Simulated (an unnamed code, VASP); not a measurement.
**ZrSe3 in two plane-wave programs**

Wanted: the spread between two codes on one cell, functional and k mesh. The cell is taken from a series of runs on this material, whose earlier steps may have relaxed, scaled, displaced or heated it; both programs get it as it stands.

Main program and level: unnamed code; plane waves, with VASP 6.6.1 beside it; G0W0 gap at PBEsol.

## (1) The structure

It takes space group P2_1/m (No. 11, monoclinic). Conventional cell: a = 5.411 Å, b = 3.749 Å, c = 9.444 Å, α = 90.00°, β = 97.48°, γ = 90.00°. Nearest to Zr lie 8 Se at 2.72 to 2.87 Å. Se has 4 Zr at 2.72 to 2.87 Å nearest. Nearest to Se lie 1 Se at 2.34 Å and 2 Zr at 2.73 Å. Se has 1 Se at 2.34 Å and 2 Zr at 2.74 Å nearest. Farther neighbours and most contacts between anions are not listed.

Structure file:

```cif
data_structure
_symmetry_space_group_name_H-M 'P2_1/m'
_symmetry_Int_Tables_number 11
_cell_length_a 5.4109
_cell_length_b 3.7488
_cell_length_c 9.4440
_cell_angle_alpha 90.000
_cell_angle_beta 97.480
_cell_angle_gamma 90.000
_cell_volume 189.94
loop_
_atom_site_label
_atom_site_type_symbol
_atom_site_symmetry_multiplicity
_atom_site_Wyckoff_symbol
_atom_site_fract_x
_atom_site_fract_y
_atom_site_fract_z
_atom_site_occupancy
Zr1 Zr 2 e 0.28500 0.25000 0.65600 1
Se1 Se 2 e 0.76200 0.25000 0.55400 1
Se2 Se 2 e 0.45600 0.25000 0.17400 1
Se3 Se 2 e 0.88800 0.25000 0.16900 1
```

## (2) VASP: G0W0 gap, PBEsol

Quasiparticle shifts depend on high empty states and on the cores, so they are the hardest test of two PAW sets.

Lines of VASP's logs that name or quote its potential files are left out.

The run reads the wave functions of an earlier VASP run, which isn't shown here.

Contents of INCAR:

```
SYSTEM = ZrSe3
PREC = Accurate
ENCUT = 370
ISMEAR = 0
SIGMA = 0.01
LREAL = .FALSE.
GGA = PS
NBANDS = 120
LASPH = .TRUE.
ALGO = EVGW0
NELMGW = 1
ENCUTGW = 97.96
NOMEGA = 64
PRECFOCK = Fast
NBANDSGW = 38
LWAVE = .FALSE.
LCHARG = .FALSE.
```

Contents of POSCAR:

```
ZrSe3
1.0
    5.4109000000      0.0000000000      0.0000000000
    0.0000000000      3.7488000000      0.0000000000
   -1.2294209091      0.0000000000      9.3636349901
Zr Se
2 6
Direct
    0.2850000000      0.2500000000      0.6560000000
    0.7150000000      0.7500000000      0.3440000000
    0.7620000000      0.2500000000      0.5540000000
    0.2380000000      0.7500000000      0.4460000000
    0.4560000000      0.2500000000      0.1740000000
    0.5440000000      0.7500000000      0.8260000000
    0.8880000000      0.2500000000      0.1690000000
    0.1120000000      0.7500000000      0.8310000000
```

Contents of KPOINTS:

```
Automatic mesh
0
Gamma
2 4 1
0 0 0
```

Potentials, in the order of the species: Zr_sv_GW and Se_GW (PBE family, release 64).

The run is started by

```console
> export OMP_NUM_THREADS=3
> mpirun -np 1 vasp_std
```

Numbers of over 12 decimals in the logs are rounded to 6 here.

The log of the run:

```text
[banner, memory and clock lines left out]
running    1 mpi-ranks, on    1 nodes
 distrk:  each k-point on    1 cores,    1 groups
 distr:  one band on    1 cores,    1 groups
 Offloading initialized ...    1 GPUs detected
 POSCAR found type information on POSCAR ZrSe
 POSCAR found :  2 types and       8 ions
|                                                                             |
|               ----> ADVICE to this user running VASP <----                  |
|                                                                             |
|     You enforced a specific xc type in the INCAR file but a different       |
|     [... a line on the potential file left out ...]
|     I HOPE YOU KNOW WHAT YOU ARE DOING!                                     |
|                                                                             |

|                                                                             |
|           W    W    AA    RRRRR   N    N  II  N    N   GGGG   !!!           |
|           W    W   A  A   R    R  NN   N  II  NN   N  G    G  !!!           |
|           W    W  A    A  R    R  N N  N  II  N N  N  G       !!!           |
|           W WW W  AAAAAA  RRRRR   N  N N  II  N  N N  G  GGG   !            |
|           WW  WW  A    A  R   R   N   NN  II  N   NN  G    G                |
|           W    W  A    A  R    R  N    N  II  N    N   GGGG   !!!           |
|                                                                             |
|     The default for ENCUTGWSOFT is different in this version of VASP.       |
|     please manually set ENCUTGWSOFT =97.96 in the INCAR file.               |
|                                                                             |

 LDA part: xc-table for (Slater+PW92), standard interpolation
 found WAVECAR, reading the header
 POSCAR, INCAR and KPOINTS ok, starting setup
 FFT: planning ... GRIDC
 FFT: planning ... GRID_SOFT
 FFT: planning ... GRID
 reading WAVECAR
 the WAVECAR file was read successfully
 initial charge from wavefunction

 The Fermi energy was updated, please check that it is located mid-gap
 values below the HOMO (VB) or above the LUMO (CB) will cause erroneous energies
 E-fermi :   4.7822

 calculate exact exchange contribution
 the WAVEDER file was read successfully
|                                                                             |
|           W    W    AA    RRRRR   N    N  II  N    N   GGGG   !!!           |
|           W    W   A  A   R    R  NN   N  II  NN   N  G    G  !!!           |
|           W    W  A    A  R    R  N N  N  II  N N  N  G       !!!           |
|           W WW W  AAAAAA  RRRRR   N  N N  II  N  N N  G  GGG   !            |
|           WW  WW  A    A  R   R   N   NN  II  N   NN  G    G                |
|           W    W  A    A  R    R  N    N  II  N    N   GGGG   !!!           |
|                                                                             |
|     Automatic setting of frequency mesh for GW failed. Frequency mesh       |
|     properly not suitable for determining QP energies. Consider             |
|     increasing number of kpoints.                                           |
|                                                                             |

energies w=
    0.000    0.000    0.551    0.000    1.100    0.000    1.646    0.000
    2.189    0.000    2.728    0.000    3.260    0.000    3.787    0.000
    4.306    0.000    4.819    0.000    5.324    0.000    5.823    0.000
    6.314    0.000    6.799    0.000    7.278    0.000    7.751    0.000
    8.219    0.000    8.683    0.000    9.144    0.000    9.603    0.000
   10.059    0.000   10.516    0.000   10.973    0.000   11.432    0.000
   11.893    0.000   12.359    0.000   12.829    0.000   13.308    0.000
   13.794    0.000   14.290    0.000   14.798    0.000   15.320    0.000
   15.858    0.000   16.414    0.000   16.992    0.000   17.594    0.000
   18.223    0.000   18.884    0.000   19.580    0.000   20.319    0.000
   21.105    0.000   21.944    0.000   22.846    0.000   23.821    0.000
   24.881    0.000   26.039    0.000   27.314    0.000   28.726    0.000
   30.303    0.000   32.078    0.000   34.095    0.000   36.410    0.000
   39.097    0.000   42.258    0.000   46.030    0.000   50.613    0.000
   56.298    0.000   63.536    0.000   73.053    0.000   86.113    0.000
  105.113    0.000  135.239    0.000  190.158    0.000  321.420    0.000
 responsefunction array rank=     438
 LDA part: xc-table for (Slater+PW92), standard interpolation

 allocating  64 responsefunctions rank=   438
 shmem allocating  64 responsefunctions rank=   438
 response function shared by NCSHMEM nodes    1
 Doing            64  frequencies on each core in blocks of            64
NQ=   1    0.0000    0.0000    0.0000,
|.........|.........|.........|.........|.........|.........|.........|.........
 performed         97000 updates of chi_q(r,r)
 total number of BLAS operations        133.62 Gflops
NQ=   2    0.5000    0.0000    0.0000,
|.........|.........|.........|.........|.........|.........|.........|.........
 performed        194000 updates of chi_q(r,r)
 total number of BLAS operations        261.47 Gflops
NQ=   3    0.0000    0.2500    0.0000,
|.........|.........|.........|.........|.........|.........|.........|.........
 performed        310000 updates of chi_q(r,r)
 total number of BLAS operations        423.84 Gflops
NQ=   4    0.5000    0.2500    0.0000,
|.........|.........|.........|.........|.........|.........|.........|.........
 performed        426000 updates of chi_q(r,r)
 total number of BLAS operations        586.21 Gflops
NQ=   5    0.0000    0.5000    0.0000,
|.........|.........|.........|.........|.........|.........|.........|.........
 performed        523000 updates of chi_q(r,r)
 total number of BLAS operations        736.49 Gflops
NQ=   6    0.5000    0.5000    0.0000,
|.........|.........|.........|.........|.........|.........|.........|.........
 performed        620000 updates of chi_q(r,r)
 total number of BLAS operations        877.32 Gflops
 resolving degeneracies of screened two electron integrals

 calculate QP shifts <psi_nk| G(iteration)W_0 |psi_nk>: iteration 1
 entering main loop
```

Parts of OUTCAR (step 2):

```text
ion  position               nearest neighbor table
   1  0.285  0.250  0.656-   4 2.72   4 2.72
   2  0.715  0.750  0.344-   3 2.72   3 2.72
   3  0.762  0.250  0.554-   2 2.72   2 2.72
   4  0.238  0.750  0.446-   1 2.72   1 2.72
   5  0.456  0.250  0.174-   7 2.34
   6  0.544  0.750  0.826-   8 2.34
   7  0.888  0.250  0.169-   5 2.34
   8  0.112  0.750  0.831-   6 2.34

  LATTYP: Found a simple monoclinic cell.
 ALAT       =     5.4109000000
 B/A-ratio  =     0.6928237447
 C/A-ratio  =     1.7453658356
 COS(beta)  =    -0.1301801047

 Subroutine GETGRP returns: Found  4 space group operations
 (whereof  2 operations were pure point group operations)

The static configuration has the point symmetry S_2 .
 The point group associated with its full space group is C_2h.

 Found      6 irreducible k-points:

   k-points           NKPTS =      6   k-points in BZ     NKDIM =      8   number of bands    NBANDS=    120

   dimension x,y,z NGX =    36 NGY =   24 NGZ =   60
   dimension x,y,z NGXF=    72 NGYF=   48 NGZF=  120

   ENCUT  =  370.0 eV  27.19 Ry    5.21 a.u.   8.49  5.88 14.81*2*pi/ulx,y,z

   NELECT =      60.0000    total number of electrons

  energy-cutoff  :      370.00
  volume of cell :      189.94
      direct lattice vectors                 reciprocal lattice vectors
     5.410900000  0.000000000  0.000000000     0.184812138 -0.000000000  0.024265353
     0.000000000  3.748800000  0.000000000     0.000000000  0.266752027 -0.000000000
    -1.229420909  0.000000000  9.363634990     0.000000000  0.000000000  0.106796132

 k-points in reciprocal lattice and weights: Automatic mesh
   0.00000000  0.00000000  0.00000000       0.125
   0.50000000  0.00000000  0.00000000       0.125
   0.00000000  0.25000000  0.00000000       0.250
   0.50000000  0.25000000  0.00000000       0.250
   0.00000000  0.50000000  0.00000000       0.125
   0.50000000  0.50000000  0.00000000       0.125

 E-fermi :   4.7822

 QP shifts <psi_nk| G(iteration)W_0 |psi_nk>: iteration 1
 for sc-GW calculations column KS-energies equals QP-energies in previous step
 and V_xc(KS)=  KS-energies - (<T + V_ion + V_H > + <T+V_H+V_ion>^1  + <V_x>^1)
 k-point   1 :       0.0000    0.0000    0.0000
  band No.  KS-energies  QP-energies   sigma(KS)   V_xc(KS)     V^pw_x(r,r')   Z            occupation Imag(sigma)
    ...
     27       3.9474       4.2612     -12.5584     -12.9738     -14.6623       0.7554       2.0000       0.1603
     28       4.0690       4.3715     -12.6191     -13.0187     -14.7935       0.7569       2.0000       0.1615
     29       4.5090       4.8627     -12.4972     -12.9618     -14.5889       0.7614       2.0000       0.1455
     30       4.6085       4.8852     -12.4654     -12.8267     -14.9013       0.7657       2.0000       0.1602
     31       5.2725       6.3222     -11.0428     -12.4203      -7.6077       0.7620       0.0000      -0.1795
     32       5.6498       6.8620     -11.4938     -13.1058      -7.5341       0.7520       0.0000      -0.2180
     33       7.2872       8.5896     -12.1116     -13.8516      -8.4213       0.7485       0.0000      -0.2314
     34       7.4842       8.9386     -12.7022     -14.6756      -8.4186       0.7370       0.0000      -0.2702
    ...

 k-point   2 :       0.5000    0.0000    0.0000
  band No.  KS-energies  QP-energies   sigma(KS)   V_xc(KS)     V^pw_x(r,r')   Z            occupation Imag(sigma)
    ...
     27       3.6717       3.9085     -11.8424     -12.1550     -14.0780       0.7574       2.0000       0.1712
     28       4.0978       4.3884     -12.0409     -12.4244     -14.1110       0.7577       2.0000       0.1535
     29       4.2613       4.4828     -12.4052     -12.6964     -14.8167       0.7609       2.0000       0.1658
     30       4.3378       4.5810     -12.4574     -12.7770     -14.8069       0.7610       2.0000       0.1614
     31       4.9559       5.8775     -10.4635     -11.6843      -7.8434       0.7549       0.0000      -0.1512
     32       5.3023       6.2964     -10.6273     -11.9434      -7.9053       0.7553       0.0000      -0.1683
     33       5.7503       6.9282     -11.4653     -13.0282      -7.7139       0.7536       0.0000      -0.2106
     34       5.8401       6.9966     -11.4829     -13.0167      -7.8149       0.7540       0.0000      -0.2105
    ...

 k-point   3 :       0.0000    0.2500    0.0000
  band No.  KS-energies  QP-energies   sigma(KS)   V_xc(KS)     V^pw_x(r,r')   Z            occupation Imag(sigma)
    ...
     27       3.3245       3.4707     -11.9771     -12.1711     -14.5685       0.7534       2.0000       0.1953
     28       3.4096       3.6178     -12.1177     -12.3952     -14.4600       0.7505       2.0000       0.1921
     29       3.6080       3.7866     -12.1319     -12.3712     -14.5788       0.7466       2.0000       0.1933
     30       3.7321       3.9025     -12.0835     -12.3092     -14.6986       0.7552       2.0000       0.1884
     31       6.4024       7.6779     -11.9472     -13.6550      -7.9376       0.7469       0.0000      -0.2341
     32       6.6110       7.8394     -11.6799     -13.3340      -7.4812       0.7427       0.0000      -0.2588
     33       7.3269       8.7130     -12.3464     -14.2211      -8.0692       0.7394       0.0000      -0.2715
     34       7.4384       8.8123     -12.0831     -13.9076      -8.2059       0.7530       0.0000      -0.2265
    ...

 k-point   4 :       0.5000    0.2500    0.0000
  band No.  KS-energies  QP-energies   sigma(KS)   V_xc(KS)     V^pw_x(r,r')   Z            occupation Imag(sigma)
    ...
     27       3.3287       3.5526     -12.1936     -12.4904     -14.6365       0.7545       2.0000       0.1885
     28       3.3498       3.5738     -12.1490     -12.4461     -14.5918       0.7539       2.0000       0.1898
     29       3.4456       3.6838     -12.1856     -12.5018     -14.5690       0.7531       2.0000       0.1868
     30       3.6358       3.8668     -12.2990     -12.6059     -14.6924       0.7528       2.0000       0.1851
     31       5.0056       6.0105     -10.2342     -11.5643      -7.3779       0.7555       0.0000      -0.1682
     32       5.2191       6.2632     -10.3692     -11.7496      -7.4629       0.7564       0.0000      -0.1775
     33       6.6620       7.9167     -11.9016     -13.5904      -7.8454       0.7429       0.0000      -0.2519
     34       6.7061       7.9761     -11.9637     -13.6814      -7.7565       0.7393       0.0000      -0.2656
    ...

[... 2 further parts left out ...]
```

## Correction: the frequency grid was too coarse

One thing was left open. The log of VASP's run of step 2 says:

```text
 -----------------------------------------------------------------------------
|                                                                             |
|           W    W    AA    RRRRR   N    N  II  N    N   GGGG   !!!           |
|           W    W   A  A   R    R  NN   N  II  NN   N  G    G  !!!           |
|           W    W  A    A  R    R  N N  N  II  N N  N  G       !!!           |
|           W WW W  AAAAAA  RRRRR   N  N N  II  N  N N  G  GGG   !            |
|           WW  WW  A    A  R   R   N   NN  II  N   NN  G    G                |
|           W    W  A    A  R    R  N    N  II  N    N   GGGG   !!!           |
|                                                                             |
|     Automatic setting of frequency mesh for GW failed. Frequency mesh       |
|     properly not suitable for determining QP energies. Consider             |
|     increasing number of kpoints.                                           |
|                                                                             |
 -----------------------------------------------------------------------------
```

With NOMEGA = 64 and the range left to VASP, the grid reaches 321 eV, and near 10 eV its points lie 0.46 eV apart. Its first step, 0.55 eV, is too large beside a starting gap of 0.35 eV. The warning suggests more k points, but the grid itself can be refined on the same mesh. A coarse grid also brings a wide broadening, because the default CSHIFT goes as OMEGAMAX/NOMEGA, and that shifts the quasiparticle levels.

The rerun takes more frequencies, sets the end of the grid's dense part (OMEGAMAX), and fixes CSHIFT so that grid and broadening can be tested one at a time. After a fresh ground state and empty bands, the GW step runs with these changes:

```diff
-NOMEGA = 64
+NOMEGA = 384
+MAXMEM = 1400
+OMEGAMAX = 30
+CSHIFT = 0.2
```

MAXMEM only caps each rank's memory. Started by `mpirun -np 15 vasp_std`, it gives these band edges in OUTCAR:

```text
 k-point   1 :       0.0000    0.0000    0.0000
  band No.  KS-energies  QP-energies   sigma(KS)   V_xc(KS)     V^pw_x(r,r')   Z            occupation Imag(sigma)
    ...
     30       4.6086       4.9188     -12.4135     -12.8265     -14.9013       0.7510       2.0000       0.0425
    ...
 k-point   2 :       0.5000    0.0000    0.0000
  band No.  KS-energies  QP-energies   sigma(KS)   V_xc(KS)     V^pw_x(r,r')   Z            occupation Imag(sigma)
    ...
     31       4.9559       5.8014     -10.5261     -11.6844      -7.8434       0.7300       0.0000      -0.0415
```

One finer run alone wouldn't show convergence, so it is part of a series:

| run | NOMEGA | OMEGAMAX (eV) | CSHIFT (eV) | spacing near 10 eV (eV) | grid warning | gap (eV) |
| --- | --- | --- | --- | --- | --- | --- |
| first run | 64 | default | default | 0.46 | yes | 0.992 |
| the same again | 64 | default | default | 0.46 | yes | 0.992 |
| test | 192 | 30 | 0.4 | 0.12 | no | 0.915 |
| test | 192 | 30 | 0.2 | 0.12 | no | 0.884 |
| rerun | 384 | 30 | 0.2 | 0.14 | no | 0.883 |
| test | 384 | 30 | 0.1 | 0.14 | no | 0.875 |

Doubling the grid from 192 to 384 points moves the gap by 2 meV, and the warning is gone. By the logs the larger grid is no finer near 10 eV, so it doesn't test the spacing there. Halving the broadening from 0.4 to 0.2 eV moves it by 31 meV, and halving it again by 8 meV. Apart from that spacing, that leaves about 0.02 eV of doubt from the frequency integration. Differences are taken before rounding. The first run was on 1 × NVIDIA H100 80GB HBM3 (shared with other runs) with 1 MPI rank × 3 threads of AMD EPYC 7R13 (Zen 3), shared host. The new runs used another build of VASP 6.6.1, on 15 MPI ranks of AMD EPYC (Zen 4) in a virtual machine, shared host.

The quasiparticle gap on this mesh is 0.88 eV, not 0.99 eV: the first grid put it 0.11 eV (12 %) too high. The smallest direct gap goes from 1.30 to 1.19 eV. Any other number that rests on VASP's first quasiparticle levels is still that of the coarse grid. The reruns keep the bands, response cutoff and k mesh of the first, so they say nothing about convergence in those.

(Part 1 of 2 ends here.)

[Lines on the potential files, build, host, timing and source positions are cut from VASP's logs without a mark.]

[Logs are printed without paths, hosts, clocks, repeated set-up lines and the standing remarks that a program may print on its own settings, such as how far it seeks lower states.]

[Hosts, paths, dates, database ids (printed as entryN), source tags and the programs' standing remarks are cut or masked in the printed files.]
